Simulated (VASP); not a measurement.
# ZnCd3Se3S (P1) in VASP: relaxation of cell and atoms with PBE

Aim: the relaxation of cell and atoms of ZnCd3Se3S with PBE.

All numbers are computed with VASP 6.6.1; they aren't measurements. Logs are shortened: lines on timing, memory, paths and dates and some standing lists are left out, and cuts for length are marked.

## Step 1: The crystal as given

The typed cell holds 8 atoms: a = 6.068 Å, b = 5.862 Å, c = 6.085 Å, α = 90.02°, β = 90.04°, γ = 90.16°.

The cell was built by a generator and needn't be a form met in nature.

## Step 2: Relaxation of cell and atoms, PBE

INCAR reads:

```
SYSTEM = ZnCd3Se3S
PREC = Normal
ENCUT = 520
EDIFF = 1E-5
ISMEAR = 0
SIGMA = 0.05
LREAL = Auto
LASPH = .TRUE.
NELM = 80
ALGO = Fast
ISIF = 3
LWAVE = .FALSE.
LCHARG = .FALSE.
GGA = PE
IBRION = 2
NSW = 110
EDIFFG = -0.03
ISYM = 0
```

KPOINTS reads:

```
Automatic mesh
0
G
  3 3 3
  0 0 0
```

POSCAR reads:

```
ZnCd3Se3S
1.0
    4.2964162000      2.4756125100      3.4975241600
   -4.1510668600      2.3909752700      3.3787721000
   -0.0006233400     -4.9695236800      3.5112951000
Zn Cd Se S
1 3 3 1
Direct
    0.9899387200      0.9881076700      0.9948951900
    0.5121028300      0.9925849500      0.5115934600
    0.9899921500      0.5024969200      0.5163588700
    0.5001334900      0.5231192700      0.0087096500
    0.2362080800      0.7609697100      0.2423390100
    0.7565490000      0.2463928500      0.2383639000
    0.2270815000      0.2353088700      0.7574016400
    0.7677301400      0.7557321600      0.7587588100
```

Potentials or basis: VASP PAW PBE potentials, release 64 (Zn, Cd, Se, S).

Started as:

```console
$ cat potpaw_PBE.64/Zn/POTCAR potpaw_PBE.64/Cd/POTCAR potpaw_PBE.64/Se/POTCAR potpaw_PBE.64/S/POTCAR > POTCAR
$ mpirun -np 1 vasp_std > vasp.out
```

OUTCAR:

```text
SYSTEM = ZnCd3Se3S
   PREC = Normal
   ENCUT = 520
   EDIFF = 1E-5
   ISMEAR = 0
   LREAL = Auto
   LASPH = .TRUE.
   NELM = 80
   ISIF = 3
   GGA = PE
   IBRION = 2
   NSW = 110
   EDIFFG = -0.03
   ISYM = 0

 ion  position               nearest neighbor table
   1  0.990  0.988  0.995-   8 2.39   7 2.50   5 2.51   6 2.55
   2  0.512  0.993  0.512-   8 2.57   6 2.68   7 2.70   5 2.70
   3  0.990  0.502  0.516-   8 2.49   7 2.59   6 2.67   5 2.70
   4  0.500  0.523  0.009-   5 2.56   8 2.61   6 2.65   7 2.81
   5  0.236  0.761  0.242-   1 2.51   4 2.56   3 2.70   2 2.70
   6  0.757  0.246  0.238-   1 2.55   4 2.65   3 2.67   2 2.68
   7  0.227  0.235  0.757-   1 2.50   3 2.59   2 2.70   4 2.81
   8  0.768  0.756  0.759-   1 2.39   3 2.49   2 2.57   4 2.61

IMPORTANT INFORMATION: All symmetrisations will be switched off!
NOSYMM: (Re-)initialisation of all symmetry stuff for point group C_1.

----------------------------------------------------------------------------------------

                                     Primitive cell

  volume of cell :     216.4443

  direct lattice vectors                    reciprocal lattice vectors
     4.296416200  2.475612510  3.497524160     0.116363943  0.067331490  0.095314679
    -4.151066860  2.390975270  3.378772100    -0.120463508  0.069709241  0.098637860
    -0.000623340 -4.969523680  3.511295100     0.000009410 -0.134145703  0.094939259

  length of vectors
     6.067991819  5.862100282  6.084846693     0.164799832  0.170587991  0.164342730

  position of ions in fractional coordinates (direct lattice)
     0.989938720  0.988107670  0.994895190
     0.512102830  0.992584950  0.511593460
     0.989992150  0.502496920  0.516358870
     0.500133490  0.523119270  0.008709650
     0.236208080  0.760969710  0.242339010
     0.756549000  0.246392850  0.238363900
     0.227081500  0.235308870  0.757401640
     0.767730140  0.755732160  0.758758810

  ion indices of the primitive-cell ions
   primitive index   ion index
                 1           1
                 2           2
                 3           3
                 4           4
                 5           5
                 6           6
                 7           7
                 8           8

----------------------------------------------------------------------------------------

 KPOINTS: Automatic mesh

Automatic generation of k-mesh.
 Grid dimensions read from file:
[... 57 lines left out ...]
   NSW    =    110    number of steps for IOM
   IBRION =      2    ionic relax: 0-MD 1-quasi-New 2-CG
   NFREE  =      1    steps in history (QN), initial steepest desc. (CG)
   ISIF   =      3    stress and relaxation
   ISYM   =      0    0-nonsym 1-usesym 2-fastsym
   POTIM  = 0.5000    time-step for ionic-motion
   TEBEG  =    0.0;   TEEND  =   0.0 temperature during run
   PSTRESS=    0.0 pullay stress
   NELECT =      72.0000    total number of electrons
   NUPDOWN=      -1.0000    fix difference up-down
   EMIN   =  10.00;   EMAX   =-10.00  energy-range for DOS
   EFERMI =   0.00;   METHOD = LEGACY
   ISMEAR =     0;   SIGMA  =   0.05  broadening in eV -4-tet -1-fermi 0-gaus
   EFERMI_NEDOS =   21; number of points for ismear=-14 and -15
   IALGO  =     68    algorithm
   IMIX   =      4    mixing-type and parameters
     AMIX     =   0.40;   BMIX     =  1.00
     AMIX_MAG =   1.60;   BMIX_MAG =  1.00
  volume/ion in A,a.u.               =      27.06       182.58
  Fermi-wavevector in a.u.,A,eV,Ry     =   1.134324  2.143561 17.506481  1.286690
  Thomas-Fermi vector in A             =   2.271027
   LORBIT       =      0    0 simple, 1 ext, 2 COOP (PROOUT), +10 PAW based schemes
   GGA     = PE    functional components
   LHFCALC =     F    Hartree Fock is set to
   AEXX    =    0.0000 exact exchange contribution
   IVDW    =     0    specifies the selected vdW correction
   LEPSILON=     F    determine dielectric tensor
   LRPA    =     F    only Hartree local field effects (RPA)
 conjugate gradient relaxation of ions
 non-spin polarized calculation
 RMM-DIIS sequential band-by-band and
 Gauss-broadening in eV      SIGMA  =   0.05
  energy-cutoff  :      520.00
  volume of cell :      216.44
 maximum number of plane-waves:      5863
   NGX = 23   NGY = 21   NGZ = 23

--------------------------------------- Ionic step        1  -------------------------------------------

 number of electron      71.9999903 magnetization

 Free energy of the ion-electron system (eV)
  ---------------------------------------------------
  entropy T*S    EENTRO =        -0.00000000
  ext. energy  EPLUGINS =         0.00000000
  ---------------------------------------------------
  free energy    TOTEN  =       -22.96465066 eV

  energy without entropy =      -22.96465066  energy(sigma->0) =      -22.96465066

------------------------ aborting loop because EDIFF is reached ----------------------------------------

  FORCE on cell =-STRESS in cart. coord.  units (eV):
  Direction    XX          YY          ZZ          XY          YZ          ZX
  --------------------------------------------------------------------------------------
  -------------------------------------------------------------------------------------
  Total        2.1489198      0.4450103     -0.2357872     -0.1078528     -0.1671441     -0.4970171
  in kB       15.9068692      3.2940832     -1.7453588     -0.7983545     -1.2372448     -3.6790511
  external PRESSURE =       5.8185312 kB  Pullay stress =       0.0000000 kB
[... 107 lines left out ...]
  FREE ENERGIE OF THE ION-ELECTRON SYSTEM (eV)
  ---------------------------------------------------
  free  energy   TOTEN  =       -23.0525325976 eV

  energy  without entropy=      -23.0525325976  energy(sigma->0) =      -23.05253260

[... ionic steps 4 to 10 ...]

--------------------------------------- Ionic step       11  -------------------------------------------

 number of electron      71.9999971 magnetization

------------------------ aborting loop because EDIFF is reached ----------------------------------------
[... 79 lines left out ...]
--------------------------------------- Ionic step       13  -------------------------------------------

 number of electron      71.9999977 magnetization

 Free energy of the ion-electron system (eV)
  ---------------------------------------------------
  entropy T*S    EENTRO =        -0.00000000
  ext. energy  EPLUGINS =         0.00000000
  ---------------------------------------------------
  free energy    TOTEN  =       -23.08748351 eV

  energy without entropy =      -23.08748351  energy(sigma->0) =      -23.08748351

 E-fermi :   1.0880     XC(G=0):  -8.8313

 val. band max:        0.8235428139   @ k =   0.0000   0.0000   0.0000
 cond. band min:       1.5101616543   @ k =   0.0000   0.0000   0.0000
 fundamental gap:      0.6866188404
 Fermi energy:         1.0880149643

 k-point     1 :       0.0000    0.0000    0.0000
  band No.  band energies     occupation
      1     -11.6200      2.00000
      2     -11.0383      2.00000
      3     -11.0340      2.00000
      4     -11.0140      2.00000
      5      -6.9035      2.00000
      6      -6.9015      2.00000
[... 668 lines left out ...]
  FREE ENERGIE OF THE ION-ELECTRON SYSTEM (eV)
  ---------------------------------------------------
  free  energy   TOTEN  =       -23.0874835091 eV

  energy  without entropy=      -23.0874835091  energy(sigma->0) =      -23.08748351

 reached required accuracy - stopping structural energy minimisation
```

OSZICAR:

```text
N       E                     dE             d eps       ncg     rms          rms(c)
DAV:   1     0.571869373047E+03    0.57187E+03   -0.33574E+04  1204   0.161E+03
DAV:   2     0.297368939139E+02   -0.54213E+03   -0.52717E+03  1274   0.396E+02
DAV:   3    -0.231832553382E+02   -0.52920E+02   -0.52399E+02  1359   0.122E+02
[... 103 lines left out ...]
DAV:   1    -0.230885911556E+02   -0.17040E-02   -0.42605E-01  1225   0.315E+00    0.273E-01
RMM:   2    -0.230878523114E+02    0.73884E-03   -0.53294E-03  1204   0.446E-01    0.129E-01
RMM:   3    -0.230875248807E+02    0.32743E-03   -0.10507E-03  1204   0.173E-01    0.601E-02
RMM:   4    -0.230874841968E+02    0.40684E-04   -0.25791E-04  1212   0.898E-02    0.309E-02
RMM:   5    -0.230874835091E+02    0.68771E-06   -0.46916E-05   901   0.430E-02
  13 F= -.23087484E+02 E0= -.23087484E+02  d E =-.596565E-03
```

CONTCAR:

```text
ZnCd3Se3S
   1.00000000000000
     4.2653920388161204    2.4615415724382941    3.4677147862669435
    -4.2562429304841087    2.4613565589421076    3.4590948471714014
     0.0035219318871028   -4.9231132756934395    3.4630335498251639
  Zn              Cd              Se              S
     1     3     3     1
Direct
     0.9899260207797955    0.9928444020817266    0.9951466927424975
     0.5082499477274433    0.9963469188415489    0.5099081566326292
     0.9935965429354111    0.5017091634914993    0.5094106383311031
     0.4998369006968930    0.5117086765310860    0.0000878182042631
     0.2327261650955317    0.7650563061356213    0.2443995784183597
     0.7576881201275566    0.2392768839922574    0.2376190866324909
     0.2366687431387232    0.2367769478353777    0.7663267306955335
     0.7610434694986407    0.7609931010908781    0.7655218283431279

  0.00000000E+00  0.00000000E+00  0.00000000E+00
  0.00000000E+00  0.00000000E+00  0.00000000E+00
  0.00000000E+00  0.00000000E+00  0.00000000E+00
  0.00000000E+00  0.00000000E+00  0.00000000E+00
  0.00000000E+00  0.00000000E+00  0.00000000E+00
  0.00000000E+00  0.00000000E+00  0.00000000E+00
  0.00000000E+00  0.00000000E+00  0.00000000E+00
  0.00000000E+00  0.00000000E+00  0.00000000E+00
```

Run time: 5.3 min. Hardware: 1 thread of AMD EPYC 9R45 (Zen 5), shared host; peak memory 0.24 GiB.

Results:

```yaml
Free_energy: -23.0875 eV
Relaxed_volume: 27.24 Å³/atom
Relaxed_cell: a = 6.023 Å, b = 6.012 Å, c = 6.019 Å, α = 90.24°, β = 90.15°, γ = 90.16°
Space_group_after_relaxing_to_0.05_Å: R3 (No. 146)
Energy_gained_by_relaxing: 15.4 meV/atom
Ionic_steps: 13
Pressure_after_relaxing: 0.0 GPa
Largest_force_after_relaxing: 0.027 eV/Å
Band_gap_on_the_k_mesh: 0.69 eV, direct
```

Forces on the atoms (eV/Å):
```
Zn  -0.001 -0.011 -0.003
Cd  -0.007 -0.014 -0.003
Cd  -0.018  0.012  0.016
Cd   0.014  0.010  0.005
Se   0.005  0.006 -0.010
Se   0.014 -0.013  0.012
Se   0.002  0.001 -0.018
S   -0.008  0.010  0.001
```

The path:
| step | energy change (eV) | largest force (eV/Å) | pressure (GPa) | volume (Å³) |
| --- | --- | --- | --- | --- |
| 1 | 0.0000 | 0.7279 | 0.58 | 216.44 |
| 2 | -0.0810 | 0.3464 | -0.37 | 219.52 |
| 3 | -0.0879 | 0.2473 | -0.56 | 220.65 |
| 4 | -0.1121 | 0.1150 | -0.01 | 218.05 |
| 5 | -0.1157 | 0.0638 | 0.19 | 216.93 |
| 6 | -0.1158 | 0.0759 | 0.31 | 216.54 |
| 7 | -0.1199 | 0.0726 | 0.04 | 217.82 |
| 8 | -0.1200 | 0.0903 | -0.07 | 218.18 |
| 9 | -0.1217 | 0.0551 | -0.06 | 218.13 |
| 10 | -0.1221 | 0.0387 | -0.05 | 218.10 |
| 11 | -0.1221 | 0.0737 | -0.04 | 218.04 |
| 12 | -0.1222 | 0.0498 | -0.02 | 218.08 |
| 13 | -0.1228 | 0.0274 | 0.00 | 217.94 |

Final structure:
```yaml
crystal:
  lattice:
    - [4.26539, 2.46154, 3.46771]
    - [-4.25624, 2.46136, 3.45909]
    - [0.00352, -4.92311, 3.46303]
  atoms:
    - { symbol: Zn, position: [0.98993, 0.99284, 0.99515] }
    - { symbol: Cd, position: [0.50825, 0.99635, 0.50991] }
    - { symbol: Cd, position: [0.99360, 0.50171, 0.50941] }
    - { symbol: Cd, position: [0.49984, 0.51171, 0.00009] }
    - { symbol: Se, position: [0.23273, 0.76506, 0.24440] }
    - { symbol: Se, position: [0.75769, 0.23928, 0.23762] }
    - { symbol: Se, position: [0.23667, 0.23678, 0.76633] }
    - { symbol: S, position: [0.76104, 0.76099, 0.76552] }
```

Refining the calculation:

There is a warning in the output of the VASP run above:

```
You have a (more or less) 'small supercell' and for smaller cells
it is recommended to use the reciprocal-space projection scheme!
The real-space optimization is not efficient for small cells and it
is also less accurate ...
Therefore, set LREAL=.FALSE. in the INCAR file.
```

LREAL = Auto evaluates the projectors on a real-space grid. That approximation is meant to save time in large cells, and LREAL = .FALSE. avoids its error.

The run was repeated with this line in the INCAR, and nothing else changed:

```
LREAL = .FALSE.
```

The warning no longer appears.

|  | first run | second run |
| --- | --- | --- |
| energy per atom, σ → 0 (eV) | -2.8859 | -2.8860 |
| relaxed volume per atom (Å³) | 27.24 | 27.25 |
| relaxed length of the first cell vector (Å) | 6.023 | 6.019 |
| relaxed length of the second cell vector (Å) | 6.012 | 6.019 |
| relaxed length of the third cell vector (Å) | 6.019 | 6.018 |
| gap on the k mesh (eV) | 0.69 | 0.69 |

Here the values hardly move, which could only be known by checking.

Both runs used VASP 6.6.1, the later one in a build with local bug fixes. The second took 8.8 min on one core of an Intel Xeon Platinum 8259CL, on a shared host.
